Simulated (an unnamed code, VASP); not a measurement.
# AlIn2N3 in two plane-wave programs, part 2 of 2

One calculation is typed for both programs; each brings its own data sets. How far apart do they land? The cell is taken from a series of runs on this material, whose earlier steps may have relaxed, scaled, displaced or heated it; both programs get it as it stands.

VASP 6.6.1 and the unnamed code.

So far: The structure; the unnamed code: G0W0 gap, HSE06 form with 20 % exact exchange, screening 0.2078 1/A.

### Step 3. VASP: G0W0 gap, HSE06 form with 20 % exact exchange, screening 0.2078 1/A

Level of this step: G0W0 on HSE06; plane waves and PAW (Al_GW, In_d_GW, N_GW) (VASP).

The same cell, functional and mesh now go to VASP, with its own data sets.

Lines of VASP's logs that name or quote its potential files are left out.

The run reads the wave functions of an earlier VASP run, which isn't shown here.

INCAR

```
SYSTEM = AlIn2N3
PREC = Accurate
ENCUT = 450
ISMEAR = 0
SIGMA = 0.01
LREAL = .FALSE.
LHFCALC = .TRUE.
AEXX = 0.25
GGA = PE
HFSCREEN = 0.2
LASPH = .TRUE.
NBANDS = 744
PRECFOCK = Fast
ALGO = EVGW0
NELMGW = 1
ENCUTGW = 150
NOMEGA = 64
NBANDSGW = 56
LWAVE = .FALSE.
LCHARG = .FALSE.
```

POSCAR

```
AlIn2N3
1.0
    5.1481021059     -2.9628729689      0.0000000000
    5.1481021059      2.9628729689      0.0000000000
    0.0000000000      0.0000000000      5.5000380000
Al In N
2 4 6
Direct
    0.3412430000      0.6587570000      0.9892180000
    0.6587570000      0.3412430000      0.4892180000
    0.9882950000      0.3354130000      0.9871210000
    0.6645870000      0.0117050000      0.9871210000
    0.0117050000      0.6645870000      0.4871210000
    0.3354130000      0.9882950000      0.4871210000
    0.9688550000      0.3329590000      0.3856370000
    0.6670410000      0.0311450000      0.3856370000
    0.0311450000      0.6670410000      0.8856370000
    0.3329590000      0.9688550000      0.8856370000
    0.3686430000      0.6313570000      0.3372660000
    0.6313570000      0.3686430000      0.8372660000
```

KPOINTS

```
Automatic mesh
0
Gamma
3 3 2
0 0 0
```

Potentials, in the order of the species: Al_GW, In_d_GW and N_GW (PBE family, release 64).

Command:

```bash
$ mpirun -np 8 vasp_std
```

Numbers of over 12 decimals in the logs are rounded to 6 here.

The log of the run:

```text
[banner, memory and clock lines left out]
running    8 mpi-ranks, on    1 nodes
 distrk:  each k-point on    8 cores,    1 groups
 distr:  one band on    1 cores,    8 groups

 POSCAR found type information on POSCAR AlInN
 POSCAR found :  3 types and      12 ions
|                                                                             |
|           W    W    AA    RRRRR   N    N  II  N    N   GGGG   !!!           |
|           W    W   A  A   R    R  NN   N  II  NN   N  G    G  !!!           |
|           W    W  A    A  R    R  N N  N  II  N N  N  G       !!!           |
|           W WW W  AAAAAA  RRRRR   N  N N  II  N  N N  G  GGG   !            |
|           WW  WW  A    A  R   R   N   NN  II  N   NN  G    G                |
|           W    W  A    A  R    R  N    N  II  N    N   GGGG   !!!           |
|                                                                             |
|     For optimal performance we recommend to set                             |
|       NCORE = 2 up to number-of-cores-per-socket                            |
|     NCORE specifies how many cores store one orbital (NPAR=cpu/NCORE).      |
|     This setting can greatly improve the performance of VASP for DFT.       |
|     The default, NCORE=1 might be grossly inefficient on modern             |
|     multi-core architectures or massively parallel machines. Do your [...]  |
|     Unfortunately you need to use the default for GW and RPA                |
|     calculations (for HF NCORE is supported but not extensively tested      |
|     yet).                                                                   |
|                                                                             |

|                                                                             |
|           W    W    AA    RRRRR   N    N  II  N    N   GGGG   !!!           |
|           W    W   A  A   R    R  NN   N  II  NN   N  G    G  !!!           |
|           W    W  A    A  R    R  N N  N  II  N N  N  G       !!!           |
|           W WW W  AAAAAA  RRRRR   N  N N  II  N  N N  G  GGG   !            |
|           WW  WW  A    A  R   R   N   NN  II  N   NN  G    G                |
|           W    W  A    A  R    R  N    N  II  N    N   GGGG   !!!           |
|                                                                             |
|     The default for ENCUTGWSOFT is different in this version of VASP.       |
|     please manually set ENCUTGWSOFT =150 in the INCAR file.                 |
|                                                                             |

 LDA part: xc-table for (Slater+PW92), standard interpolation
 found WAVECAR, reading the header
 POSCAR, INCAR and KPOINTS ok, starting setup
 FFT: planning ... GRIDC
 FFT: planning ... GRID_SOFT
 FFT: planning ... GRID
 reading WAVECAR
 the WAVECAR file was read successfully
 initial charge from wavefunction

 The Fermi energy was updated, please check that it is located mid-gap
 values below the HOMO (VB) or above the LUMO (CB) will cause erroneous energies
 E-fermi :   4.7099

 calculate exact exchange contribution
 the WAVEDER file was read successfully
energies w=
    0.000    0.000    0.474    0.000    0.946    0.000    1.417    0.000
    1.884    0.000    2.348    0.000    2.807    0.000    3.260    0.000
    3.708    0.000    4.150    0.000    4.585    0.000    5.015    0.000
    5.439    0.000    5.857    0.000    6.269    0.000    6.677    0.000
    7.081    0.000    7.481    0.000    7.878    0.000    8.273    0.000
    8.666    0.000    9.059    0.000    9.452    0.000    9.846    0.000
   10.243    0.000   10.642    0.000   11.045    0.000   11.455    0.000
   11.870    0.000   12.294    0.000   12.727    0.000   13.172    0.000
   13.629    0.000   14.101    0.000   14.590    0.000   15.098    0.000
   15.628    0.000   16.184    0.000   16.769    0.000   17.386    0.000
   18.041    0.000   18.739    0.000   19.487    0.000   20.291    0.000
   21.162    0.000   22.109    0.000   23.147    0.000   24.290    0.000
   25.559    0.000   26.979    0.000   28.580    0.000   30.403    0.000
   32.499    0.000   34.938    0.000   37.815    0.000   41.259    0.000
   45.457    0.000   50.688    0.000   57.381    0.000   66.242    0.000
   78.510    0.000   96.590    0.000  125.830    0.000  181.022    0.000
 responsefunction array rank=     736
 LDA part: xc-table for (Slater+PW92), standard interpolation

 allocating   8 responsefunctions rank=   736
 shmem allocating  64 responsefunctions rank=   736
 response function shared by NCSHMEM nodes    1
 Doing            8  frequencies on each core in blocks of           64
NQ=   1    0.0000    0.0000    0.0000,
|.........|.........|.........|.........|.........|.........|.........|.........
 performed       1775000 updates of chi_q(r,r)
 total number of BLAS operations       6742.65 Gflops
NQ=   2    0.3333    0.0000    0.0000,
|.........|.........|.........|.........|.........|.........|.........|.........
 performed       4383000 updates of chi_q(r,r)
 total number of BLAS operations      16910.42 Gflops
NQ=   3    0.3333    0.3333    0.0000,
|.........|.........|.........|.........|.........|.........|.........|.........
 performed       6658000 updates of chi_q(r,r)
 total number of BLAS operations      25829.95 Gflops
NQ=   4   -0.3333    0.3333    0.0000,
|.........|.........|.........|.........|.........|.........|.........|.........
 performed       8766000 updates of chi_q(r,r)
 total number of BLAS operations      34819.92 Gflops
NQ=   5    0.0000    0.0000    0.5000,
|.........|.........|.........|.........|.........|.........|.........|.........
 performed      10541000 updates of chi_q(r,r)
 total number of BLAS operations      41195.82 Gflops
NQ=   6    0.3333    0.0000    0.5000,
|.........|.........|.........|.........|.........|.........|.........|.........
 performed      13149000 updates of chi_q(r,r)
 total number of BLAS operations      51363.59 Gflops
NQ=   7    0.3333    0.3333    0.5000,
|.........|.........|.........|.........|.........|.........|.........|.........
 performed      15424000 updates of chi_q(r,r)
 total number of BLAS operations      60232.23 Gflops
NQ=   8   -0.3333    0.3333    0.5000,
|.........|.........|.........|.........|.........|.........|.........|.........
 performed      17532000 updates of chi_q(r,r)
 total number of BLAS operations      68171.13 Gflops
 resolving degeneracies of screened two electron integrals

 calculate QP shifts <psi_nk| G(iteration)W_0 |psi_nk>: iteration 1
 entering main loop
```

Hardware: 8 MPI ranks of Intel Xeon 6975P-C (Granite Rapids), shared host.

From OUTCAR (step 3):

```text
ion  position               nearest neighbor table
   1  0.341  0.659  0.989-   9 1.90  10 1.90  12 1.91  11 1.92
   2  0.659  0.341  0.489-   7 1.90   8 1.90  11 1.91  12 1.92
   3  0.988  0.335  0.987-   9 2.18  10 2.18  12 2.19   7 2.20
   4  0.665  0.012  0.987-  10 2.18   9 2.18  12 2.19   8 2.20
   5  0.012  0.665  0.487-   7 2.18   8 2.18  11 2.19   9 2.20
   6  0.335  0.988  0.487-   8 2.18   7 2.18  11 2.19  10 2.20
   7  0.969  0.333  0.386-   2 1.90   5 2.18   6 2.18   3 2.20
   8  0.667  0.031  0.386-   2 1.90   6 2.18   5 2.18   4 2.20
   9  0.031  0.667  0.886-   1 1.90   3 2.18   4 2.18   5 2.20
  10  0.333  0.969  0.886-   1 1.90   4 2.18   3 2.18   6 2.20
  11  0.369  0.631  0.337-   2 1.91   1 1.92   5 2.19   6 2.19
  12  0.631  0.369  0.837-   1 1.91   2 1.92   3 2.19   4 2.19

  LATTYP: Found a base centered orthorhombic cell.
 ALAT       =     5.9257459378
 B/A-ratio  =     1.7375372350
 C/A-ratio  =     0.9281596035

 Subroutine GETGRP returns: Found  4 space group operations
 (whereof  2 operations were pure point group operations)

The static configuration has the point symmetry C_1h.
 The point group associated with its full space group is C_2v.

 Found      8 irreducible k-points:

   k-points           NKPTS =      8   k-points in BZ     NKDIM =     18   number of bands    NBANDS=    744

   dimension x,y,z NGX =    42 NGY =   42 NGZ =   40
   dimension x,y,z NGXF=    84 NGYF=   84 NGZF=   80

   ENCUT  =  450.0 eV  33.07 Ry    5.75 a.u.  10.27 10.27  9.51*2*pi/ulx,y,z

   NELECT =      88.0000    total number of electrons

  energy-cutoff  :      450.00
  volume of cell :      167.79
      direct lattice vectors                 reciprocal lattice vectors
     5.148102106 -2.962872969  0.000000000     0.097123171 -0.168755126  0.000000000
     5.148102106  2.962872969  0.000000000     0.097123171  0.168755126  0.000000000
     0.000000000  0.000000000  5.500038000     0.000000000  0.000000000  0.181816926

 k-points in reciprocal lattice and weights: Automatic mesh
   0.00000000  0.00000000  0.00000000       0.056
   0.33333333  0.00000000  0.00000000       0.222
   0.33333333  0.33333333  0.00000000       0.111
  -0.33333333  0.33333333  0.00000000       0.111
   0.00000000  0.00000000  0.50000000       0.056
   0.33333333  0.00000000  0.50000000       0.222
   0.33333333  0.33333333  0.50000000       0.111
  -0.33333333  0.33333333  0.50000000       0.111

 E-fermi :   4.7099

 QP shifts <psi_nk| G(iteration)W_0 |psi_nk>: iteration 1
 for sc-GW calculations column KS-energies equals QP-energies in previous step
 and V_xc(KS)=  KS-energies - (<T + V_ion + V_H > + <T+V_H+V_ion>^1  + <V_x>^1)
 k-point   1 :       0.0000    0.0000    0.0000
  band No.  KS-energies  QP-energies   sigma(KS)   V_xc(KS)     V^pw_x(r,r')   Z            occupation Imag(sigma)
    ...
     41       3.1110       3.0749     -16.8651     -16.8180     -19.5929       0.7648       2.0000       0.0685
     42       3.6802       3.6759     -17.3600     -17.3543     -20.1565       0.7639       2.0000       0.0692
     43       3.7360       3.7498     -17.3627     -17.3807     -20.0207       0.7670       2.0000       0.0671
     44       3.7443       3.7630     -17.4588     -17.4832     -20.1407       0.7669       2.0000       0.0685
     45       5.6754       5.9175     -11.8573     -12.1606      -8.5831       0.7982       0.0000      -0.0275
     46       8.4493       8.6490     -11.1079     -11.3571      -6.9850       0.8018       0.0000      -0.0286
     47       9.8816       9.9254      -9.1319      -9.1862      -5.0180       0.8060       0.0000      -0.0434
     48      10.1992      10.1957      -8.7348      -8.7305      -4.5956       0.8089       0.0000      -0.0450
    ...

 k-point   2 :       0.3333    0.0000    0.0000
  band No.  KS-energies  QP-energies   sigma(KS)   V_xc(KS)     V^pw_x(r,r')   Z            occupation Imag(sigma)
    ...
     41       2.5594       2.5016     -16.3876     -16.3116     -19.1883       0.7601       2.0000       0.0708
     42       2.9613       2.9148     -16.5194     -16.4585     -19.1881       0.7638       2.0000       0.0684
     43       3.3847       3.3772     -17.1208     -17.1110     -19.8682       0.7644       2.0000       0.0683
     44       3.4062       3.3865     -17.0967     -17.0709     -19.8878       0.7634       2.0000       0.0687
     45       7.4721       7.7827     -12.8397     -13.2348      -9.4327       0.7863       0.0000      -0.0278
     46       9.4694       9.7649     -12.4152     -12.7930      -8.2698       0.7822       0.0000      -0.0351
     47       9.6608       9.9457     -12.3055     -12.6691      -8.0589       0.7838       0.0000      -0.0334
     48      10.2445      10.4213     -10.8568     -11.0792      -6.5906       0.7948       0.0000      -0.0374
    ...

 k-point   3 :       0.3333    0.3333    0.0000
  band No.  KS-energies  QP-energies   sigma(KS)   V_xc(KS)     V^pw_x(r,r')   Z            occupation Imag(sigma)
    ...
     41       2.7416       2.7009     -16.6936     -16.6402     -19.5449       0.7614       2.0000       0.0701
     42       2.7514       2.6956     -16.5320     -16.4588     -19.2833       0.7621       2.0000       0.0683
     43       3.4231       3.4171     -17.0355     -17.0276     -19.7236       0.7651       2.0000       0.0674
     44       3.4413       3.4227     -17.0790     -17.0546     -19.8598       0.7636       2.0000       0.0687
     45       7.4613       7.7695     -12.8070     -13.1985      -9.4048       0.7872       0.0000      -0.0278
     46       9.4417       9.7192     -12.1185     -12.4709      -7.9006       0.7875       0.0000      -0.0320
     47       9.6090       9.9024     -12.3862     -12.7614      -8.2265       0.7820       0.0000      -0.0363
     48       9.9504      10.1800     -11.3868     -11.6779      -7.1476       0.7888       0.0000      -0.0366
    ...

 k-point   4 :      -0.3333    0.3333    0.0000
  band No.  KS-energies  QP-energies   sigma(KS)   V_xc(KS)     V^pw_x(r,r')   Z            occupation Imag(sigma)
    ...
     41       2.9090       2.8582     -16.4105     -16.3438     -19.1360       0.7611       2.0000       0.0687
     42       2.9489       2.9329     -17.0130     -16.9920     -19.9418       0.7610       2.0000       0.0690
     43       3.2223       3.1994     -16.9516     -16.9216     -19.6936       0.7639       2.0000       0.0683
     44       3.6181       3.6206     -17.1265     -17.1297     -19.7251       0.7670       2.0000       0.0682
     45       8.6493       8.9579     -12.7002     -13.0934      -8.7926       0.7847       0.0000      -0.0318
     46       8.7145       9.0027     -12.4051     -12.7714      -8.4564       0.7869       0.0000      -0.0326
     47       8.9890       9.2087     -11.3968     -11.6742      -7.4121       0.7921       0.0000      -0.0376
     48      10.1124      10.2974     -10.9509     -11.1831      -6.5366       0.7967       0.0000      -0.0319
    ...

[... 4 further parts left out ...]
```

The k-mesh is coarse for exact exchange; levels may shift by about 0.1 eV on a finer one.

### Step 4. Side by side

Known differences besides the potentials themselves: exact exchange at q = 0 is treated differently, which shows on coarse meshes; VASP keeps PBE cores, the unnamed code makes them for the functional; fixed occupations in the unnamed code, narrow Gaussian smearing in VASP; the cutoff is 420 eV in the unnamed code and 450 eV in VASP; the unnamed code integrates over frequency by contour deformation, VASP on a grid of NOMEGA points; the unnamed code's G0W0 levels solve the quasiparticle equation, VASP's are linearised. Total energies have different zeros and are not compared.

Both answers:

```tsv
quantity	unnamed code	VASP	difference
G0W0 gap on the mesh (eV)	2.04	2.15	-0.12
Kohn-Sham gap under it (eV)	1.70	1.93	-0.23
```

### Step 5. Outcome

```yaml
difference_in_g0w0_gap_on_the_mesh_g0w0_gap_hse06_form_with_20_exact_exchange_screening_0p2078_1_a: -0.12 eV
```

The difference in G0W0 gap on the mesh is -0.12 eV (G0W0 gap, HSE06 form with 20 % exact exchange, screening 0.2078 1/A). How closely two codes agree says nothing of how well the functional describes the real material.

### Correction: the share of exact exchange, and the frequency grid

The two programs did not start from the same functional. The comparison was meant to have 20 % exact exchange, as the headings say and as the unnamed code was given, but the INCAR of VASP's run of step 3 has AEXX = 0.25. That is a valid input, so VASP had no reason to object, and the first comparison says nothing about the programs. The ground state, the empty bands and the GW step all have to be run again with the right share.

The frequency grid is coarse too. The input set NOMEGA = 64 and nothing else about the grid, which reaches 181 eV with a spacing of 0.40 eV near 10 eV. Unless CSHIFT is set, fewer frequencies also mean a wider broadening of the response, and a wide broadening shifts the quasiparticle levels.

The cure is more frequencies, with the end of the grid's dense part (OMEGAMAX) set by hand. CSHIFT is fixed as well, or the broadening would change with every grid. After a fresh ground state and empty bands, the GW step runs with these changes:

```diff
-AEXX = 0.25
+AEXX = 0.2
-HFSCREEN = 0.2
+HFSCREEN = 0.2078
-NOMEGA = 64
+NOMEGA = 384
+MAXMEM = 1400
+OMEGAMAX = 30
+CSHIFT = 0.2
```

MAXMEM only caps each rank's memory. Started by `mpirun -np 31 vasp_std`, it gives these band edges in OUTCAR:

```text
 k-point   1 :       0.0000    0.0000    0.0000
  band No.  KS-energies  QP-energies   sigma(KS)   V_xc(KS)     V^pw_x(r,r')   Z            occupation Imag(sigma)
    ...
     44       3.9152       3.8471     -17.4121     -17.3218     -20.1293       0.7543       2.0000       0.0010
     45       5.6079       5.8660     -11.9611     -12.2881      -8.6977       0.7893       0.0000      -0.0586
```

The series that tests it:

| run | NOMEGA | OMEGAMAX (eV) | CSHIFT (eV) | spacing near 10 eV (eV) | gap (eV) |
| --- | --- | --- | --- | --- | --- |
| first run | 64 | default | default | 0.40 | 2.155 |
| with AEXX mended | 64 | default | default | 0.38 | 2.026 |
| test | 192 | 30 | 0.4 | 0.29 | 2.039 |
| test | 192 | 30 | 0.2 | 0.29 | 2.017 |
| rerun | 384 | 30 | 0.2 | 0.15 | 2.019 |

Doubling the grid from 192 to 384 points moves the gap by 2 meV. Halving the broadening from 0.4 to 0.2 eV moves it by 22 meV. That leaves about 0.02 eV of doubt from the frequency integration. The first run was on 8 MPI ranks of Intel Xeon 6975P-C (Granite Rapids), shared host. The new runs used another build of VASP 6.6.1, on 31 MPI ranks of AMD EPYC (Zen 4) in a virtual machine, shared host.

The quasiparticle gap on this mesh is 2.02 eV, not 2.15 eV: the first set-up put it 0.14 eV (7 %) too high. Convergence in the bands, the response cutoff and the k mesh is a separate matter, which this test doesn't settle.

Beside the unnamed code, whose run is unchanged:

| quantity (eV) | unnamed code | VASP, first | VASP, rerun | difference, first | difference, rerun |
| --- | --- | --- | --- | --- | --- |
| G0W0 gap | 2.04 | 2.15 | 2.02 | -0.12 | +0.02 |
| starting gap | 1.70 | 1.93 | 1.69 | -0.23 | 0.00 |

The two programs' G0W0 gaps were 0.12 eV apart, and now are 0.02 eV apart. Most of the first difference came from VASP's set-up.

[Lines on the potential files, build, host, timing and source positions are cut from VASP's logs without a mark.]

[Logs are printed without paths, hosts, clocks, repeated set-up lines and the standing remarks that a program may print on its own settings, such as how far it seeks lower states.]

[Hosts, paths, dates, database ids (printed as entryN), source tags and the programs' standing remarks are cut or masked in the printed files.]
